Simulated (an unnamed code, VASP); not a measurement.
# Cross-check of PtSe2 between VASP and the unnamed code, part 2 of 2

One calculation is typed for both programs; each brings its own data sets. How far apart do they land? The cell is taken from a series of runs on this material, whose earlier steps may have relaxed, scaled, displaced or heated it; both programs get it as it stands.

VASP 6.6.1 and the unnamed code.

So far: The starting structure; VASP: zone-centre phonons, PBE.

## 3. The unnamed code: zone-centre phonons, PBE

Level of this step: the unnamed code beside VASP: Kohn-Sham DFT, plane waves, PBE (unnamed code).

The unnamed code runs on its PAW soft_1 files.

The same cell, functional, mesh and smearing now go to the unnamed code, which takes its cutoff from its data sets.

The input, input.yaml:

```yaml
crystal:
  lattice:
    - [3.7447218443, 0.0, 0.0]
    - [-1.8723609221, 3.1485672303, 0.0]
    - [0.0, 0.0, 30.46]
  atoms:
    - { symbol: Pt, position: [0.3279079153, 0.6558158307, 0.3282994091] }
    - { symbol: Se, position: [0.6693793757, 0.3387587514, 0.3755692645] }
    - { symbol: Se, position: [0.6693793757, 0.3387587514, 0.2810295537] }
  periodic: [true, true, false]
kpoints:
  mp_grid: { grid: [15, 15, 1] }
hamiltonian:
  xc: pbe
  pseudopotentials: { kind: paw, paw: { folder: soft_1 } }
scf:
  occupations: { method: methfessel_paxton, width: 0.2 }
output:
  eigenvalues: true
phonons:
  method: dfpt
```

On the command line:

```
$ dft run input.yaml --threads 4 --pin off --max-ram 16384MiB --backend cpu --events-out ev --progress --plain --runs-dir out
```

Numbers of over 12 decimals in the logs are rounded to 6 here.

The log of the run:

```text
Warning: crystal.symmetry: narrowed to the stabiliser of the run's FFT grids — unitary ops 4 → 2. A phonons.method: dfpt run fills in the rows of the dynamical matrix that it does not solve by its symmetry operations, which is exact only for operations that map its FFT grids onto themselves: filled in by any other, the frequencies could depend on the order in which like atoms are typed, or, by more than the grids' own error, on where the crystal sits among the grids' points. Excluded: 2 operations. The run can therefore solve more perturbations, solve them on more k-points, or both, and cost more. [rest of the remark cut]
Engine: dft, aarch64-unknown-linux-gnu
Pseudopotentials: kind: paw
Pseudopotential: Pt, paw, valence charge 18, recommended cutoff 420 eV (normal), soft_1/Pt.paw
Pseudopotential: Se, paw, valence charge 16, recommended cutoff 420 eV (normal), soft_1/Se.paw
Functional definition: PBE
  parameter kappa = 0.804
  parameter beta = 0.066725
  exchange = pbe_x(kappa = kappa, mu = beta*pi^2/3)
  correlation = pbe_c(beta = beta)
Crystal: 3 atoms, lattice volume = 359.139 Å³
Basis set: ecut = 420 eV, 7021 PW (Γ), exchange–correlation on 54×54×432 points (8 copies of the dense FFT grid, shifted against one another)
Bands: 30, of which v1, the nominal top of the filled ones, is band 25 counted from 1 (24 counted from 0)
Symmetry: 4 space group operations
k-points: 64 of 225 (irreducible under 2 space group operations, time reversal used)
Non-local potential: Pt, projectors of the file, l = 0: 3, l = 1: 2, l = 2: 2, l = 3: 1
Non-local potential: Se, projectors of the file, l = 0: 2, l = 1: 2, l = 2: 3, l = 3: 1
PAW form: soft (Blöchl's): semilocal exchange-correlation on the pseudo side does not see the compensation charge
PAW one-centre angular grid: Pt, 590 points (default); XC on 64 Gauss nodes
PAW one-centre angular grid: Se, 590 points (default); XC on 64 Gauss nodes
Initial density: superposition of atomic densities (neutral atoms: chi_scale 0, normalization atom)
Initial wavefunctions: pseudopotential atomic-orbital guess
Functional: x = pbe(κ = 0.804, μ = 0.219515), c = pbe(β = 0.066725)
SCF iter   1: F=—  HF=-23463.220719 eV  |F-HF|=—  |Δ(HF+E_count)|=         —  Δρ=2.76e-2  dr2=2.98e0  ethr=3.10e-3  ⟨swp⟩=11.6  Hψ=11003  notcnv=0
preconditioner: auto → LDOS  [metal: Δε(μ)=0.013 eV  Ē_g=8.768 eV  σ=0.200 eV  W_gap=0.05  n_scr=30 (ndim 8)  ℏωp=9.2 eV  f_vac=0.782  D(μ)=2.43/eV (n_scr^D=10)  β→1.0]
SCF iter   2: F=—  HF=-23462.768426 eV  |F-HF|=—  |Δ(HF+E_count)|=   4.52e-1  S|Δr|=    0.00e0  Δρ=8.01e-3  dr2=2.32e-1  ethr=3.10e-3  ⟨swp⟩=3.0  Hψ=5040  notcnv=0
SCF iter   3: F=—  HF=-23462.712093 eV  |F-HF|=—  |Δ(HF+E_count)|=   5.63e-2  S|Δr|=    0.00e0  Δρ=3.39e-3  dr2=5.37e-2  ethr=4.63e-4  ⟨swp⟩=3.0  Hψ=4488  notcnv=0
SCF iter   4: F=—  HF=-23462.696803 eV  |F-HF|=—  |Δ(HF+E_count)|=   1.53e-2  S|Δr|=    0.00e0  Δρ=1.22e-3  dr2=6.50e-3  ethr=1.07e-4  ⟨swp⟩=4.0  Hψ=5138  notcnv=0
SCF iter   5: F=—  HF=-23462.695588 eV  |F-HF|=—  |Δ(HF+E_count)|=   1.22e-3  S|Δr|=    0.00e0  Δρ=1.94e-4  dr2=1.61e-4  ethr=1.30e-5  ⟨swp⟩=2.6  Hψ=3210  notcnv=0
SCF iter   6: F=—  HF=-23462.695622 eV  |F-HF|=—  |Δ(HF+E_count)|=   3.42e-5  S|Δr|=    0.00e0  Δρ=4.40e-5  dr2=1.07e-5  ethr=3.22e-7  ⟨swp⟩=3.1  Hψ=3931  notcnv=0
SCF iter   7: F=—  HF=-23462.695625 eV  |F-HF|=—  |Δ(HF+E_count)|=   2.88e-6  S|Δr|=    0.00e0  Δρ=6.30e-6  dr2=1.48e-7  ethr=2.13e-8  ⟨swp⟩=3.0  Hψ=3373  notcnv=0
SCF iter   8: F=—  HF=-23462.695723 eV  |F-HF|=—  |Δ(HF+E_count)|=   9.79e-5  S|Δr|=    0.00e0  Δρ=1.58e-6  dr2=1.22e-8  ethr=2.95e-10  ⟨swp⟩=4.0  Hψ=4749  notcnv=0
SCF iter   9: F=—  HF=-23462.695723 eV  |F-HF|=—  |Δ(HF+E_count)|=   3.18e-8  S|Δr|=    0.00e0  Δρ=4.25e-7  dr2=9.94e-10  ethr=2.45e-11  ⟨swp⟩=3.0  Hψ=3907  notcnv=0
SCF iter  10: F=—  HF=-23462.695723 eV  |F-HF|=—  |Δ(HF+E_count)|=   1.35e-8  S|Δr|=    0.00e0  Δρ=1.45e-7  dr2=1.18e-10  ethr=1.99e-12  ⟨swp⟩=3.2  Hψ=3577  notcnv=0
SCF iter  11: F=—  HF=-23462.695723 eV  |F-HF|=—  |Δ(HF+E_count)|=  4.33e-10  S|Δr|=    0.00e0  Δρ=5.38e-8  dr2=1.33e-11  ethr=1.00e-12  ⟨swp⟩=2.5  Hψ=2912  notcnv=0
SCF iter  12: F=-23462.695723 eV  HF=-23462.695723 eV  |F-HF|=1.53e-10  |Δ(HF+E_count)|=  4.58e-10  S|Δr|=    0.00e0  Δρ=8.97e-9  dr2=3.62e-13  ethr=1.00e-12  ⟨swp⟩=14.7  Hψ=13470  notcnv=0
SCF 1 converged in 12 iterations: F = -23462.695723 eV  dr2 = 3.62e-13
  greatest PAW one-centre occupation: 1.000 electrons in one spin orbital (limit 2), on the Pt atom at site 0 (counted from 0), in its partial waves of l = 0
DFPT response loops at Γ: preconditioner auto → none (partly filled bands, converged f_vac=0.784); β = 0.50; Broyden in place of MSR1
SCF converged after 12 iterations
Stability not checked: this state was not tested for a lower state beside it, because cold or Methfessel-Paxton smearing, or corrected tetrahedra, fill the levels in a way that the test cannot read (fill_not_monotonic; see scf.lower_state_search)
Free energy (F): -23462.695723 eV
Harris-Foulkes:  -23462.695723 eV  (|F-HF|=1.53e-10)
Internal energy: -23462.693632 eV  (E = F + TS)
E sigma→0 (E₀):  -23462.695200 eV
Entropy (-TS):   -0.002091 eV (-0.697 meV/atom)
Fermi energy:    -4.675302 eV
Step filling:    the computed levels leave a gap of 0.0171 eV = 0.1 smearing widths at the electron count; against every level under it full and every level over it empty, smearing changes F+E_penalty+E_count by -1.869 meV and its σ→0 estimate by -1.346 meV
--- Per-component energies (eV) ---
  E_band       = -1841.981651
  E_kinetic    = 814.683454
  E_local      = -125881.071445  (includes V_loc(G=0)·N_el)
  E_nonlocal   = -502.812481
  E_hartree    = 62436.297598
  E_xc         = -400.283650
  E_vxc        = -449.108889  (∫ρ·V_xc dr)
  E_paw        = -13745.270632  (= ΣΔE_a)
  E_vpaw       = -696.267763  (= ΣTr[D̂ρ^β])
  E_aug_tail   = 0.000374  (compensation charges beyond the density's cutoff)
  E_ewald      = 53815.763150
  E_smearing   = -0.002091  (= −TS)
  E_closure    = -0.000000  (closes the sum)
  Σ components = -23462.695723   (vs F -23462.695723, Δ=0.00e0)
--- Band table (eV; the first three rows and the last of 64) ---
  k-point 0: bands = [... 21 lower, -7.0931, -5.9627, -4.2470, -4.1064, -4.0871, -3.8259, -2.2633, -0.4317, ... 1 higher]
  k-point 1: bands = [... 21 lower, -7.1403, -5.9088, -4.4288, -4.2057, -4.0723, -4.0459, -1.9485, -0.3665, ... 1 higher]
  k-point 2: bands = [... 21 lower, -7.2814, -5.8248, -4.7804, -4.5309, -4.4755, -3.9350, -1.3315 (-1.3315°), -0.1778, ... 1 higher]
  k-point 63: bands = [... 21 lower, -8.0816, -7.0791, -7.0365, -5.5728, -4.3610, -3.4587, -0.3208, 1.3860, ... 1 higher]
  ° read free of the cell's end (the report's vacuum.weakly_bound_levels)
--- Phonons (Γ-DFPT): 9 representative perturbations + reference, on 64 of 225 k-points (Σ response iterations 47) ---
  ASR residual: 3.522e-5 → 0.000e0 eV/Å²; symmetrization residual: 2.443e-5 eV/Å²
  The last average, over the group as it would stand without the narrowing to the FFT grids, took up to 7.645e-6 eV/Å² of the zone centre's force constants
  ASR residual per site (eV/Å²): 3.52e-5 1.96e-5 8.07e-6
  Γ frequencies (cm⁻¹): 0.00 0.00 0.00 94.08 99.97 102.21 105.13 125.78 190.14
  non-analytic LO–TO correction: not included (Born effective charges unavailable; polar crystals: no LO–TO splitting at Γ)
```

Run time: 4.7 min. Hardware: 4 threads of Arm Neoverse V1, shared host; peak memory 2.4 GiB.

## 4. Differences

Known differences besides the potentials themselves: the unnamed code cuts the interaction across the vacuum, VASP repeats the sheet with a dipole correction (LDIPOL); the data sets hold 50 valence electrons in the unnamed code (on its PAW soft_1 files) and 22 in VASP; the cutoff is 420 eV in the unnamed code and 500 eV in VASP. Total energies have different zeros and are not compared.

The two programs side by side:

| quantity | unnamed code | VASP | difference |
| --- | --- | --- | --- |
| frequency 1 of the sorted lists (cm⁻¹) | 0.0 | -22.3 | +22.3 |

That frequency is where the two lists differ most. Here are all the zone-centre modes by rising frequency (cm⁻¹; imaginary ones negative). Three are rigid translations and should lie at zero:

| program | modes |
| --- | --- |
| unnamed code | 0.0, 0.0, 0.0, 94.1, 100.0, 102.2, 105.1, 125.8, 190.1 |
| VASP | -22.3, -0.1, -0.1, 96.4, 101.7, 103.4, 106.1, 131.8, 191.2 |

Not compared: the zone-centre modes one by one (VASP has an acoustic mode far from zero). Where the cell holds vacuum, a pressure given here is an average over it and none of the material.

## 5. Results

* difference in frequency 1 of the sorted lists (zone-centre phonons, PBE): 22 cm⁻¹

In words: The difference in frequency 1 of the sorted lists is 22 cm⁻¹ (zone-centre phonons, PBE). The data sets hold unlike numbers of valence electrons (50 in the unnamed code and 22 in VASP), so part of the differences may come from the potentials. What causes the difference of the zone-centre phonons, PBE pair stays open here. How closely two codes agree says nothing of how well the functional describes the real material.

## Correction: the dipole correction in a response run

The run discussed here is shown in an earlier part, not in this one.

The input of VASP's phonon run of PtSe2 at PBE combines linear response (IBRION = 8) with the dipole correction (LDIPOL). VASP doesn't warn of that, but in this version the combination can spoil the modes that move atoms along the normal. The modes show it: a free slab can be moved in any direction at no cost, so three of them must be zero, yet only two lie within 10 cm⁻¹ of zero.

The rerun leaves the dipole correction out. Changes to INCAR:

```diff
-LDIPOL = .TRUE.
-IDIPOL = 3
-DIPOL = 0.5 0.5 0.328
-LVHAR = .TRUE.
-KPAR = 2
+KPAR = 8
```

KPAR shares the k points among the ranks. The runs of the test:

| run | LDIPOL |
| --- | --- |
| first run | on |
| rerun | off |
| finite displacements | on |

The modes in cm⁻¹, with imaginary ones negative and each column sorted, so that a row need not be the same vibration throughout:

| no. | first run | rerun | finite displacements | unnamed code, unchanged |
| --- | --- | --- | --- | --- |
| 1 | -22.3 | -0.1 | -0.2 | 0.0 |
| 2 | -0.1 | -0.1 | 0.0 | 0.0 |
| 3 | -0.1 | -0.1 | 0.0 | 0.0 |
| 4 | 96.4 | 94.8 | 94.6 | 94.1 |
| 5 | 101.7 | 101.7 | 101.8 | 100.0 |
| 6 | 103.4 | 103.4 | 102.8 | 102.2 |
| 7 | 106.1 | 106.1 | 106.1 | 105.1 |
| 8 | 131.8 | 126.6 | 126.1 | 125.8 |
| 9 | 191.2 | 190.8 | 190.8 | 190.1 |

Finite displacements (IBRION = 6) are an independent check, and do work with the dipole correction. Row by row, the rerun and that check differ by at most 0.7 cm⁻¹. The first run was on 2 MPI ranks of Intel Xeon Platinum 8488C (Sapphire Rapids), shared host. The new runs used another build of VASP 6.6.1, on 8 MPI ranks of AMD EPYC (Zen 3) in a virtual machine, shared host.

Row by row, the first run and the rerun differ most at no. 1 (-22.3 against -0.1 cm⁻¹) and no. 8 (131.8 against 126.6 cm⁻¹). Row by row, the rerun and the unnamed code differ by at most 1.8 cm⁻¹. These values supersede the first ones. Other numbers and conclusions above still rest on the first settings, and may be off too.

[Lines on the potential files, build, host, timing and source positions are cut from VASP's logs without a mark.]

[Logs are printed without paths, hosts, clocks, repeated set-up lines and the standing remarks that a program may print on its own settings, such as how far it seeks lower states.]

[Hosts, paths, dates, database ids (printed as entryN), source tags and the programs' standing remarks are cut or masked in the printed files.]

[VASP runs that did not converge can be left out without a line of their own.]
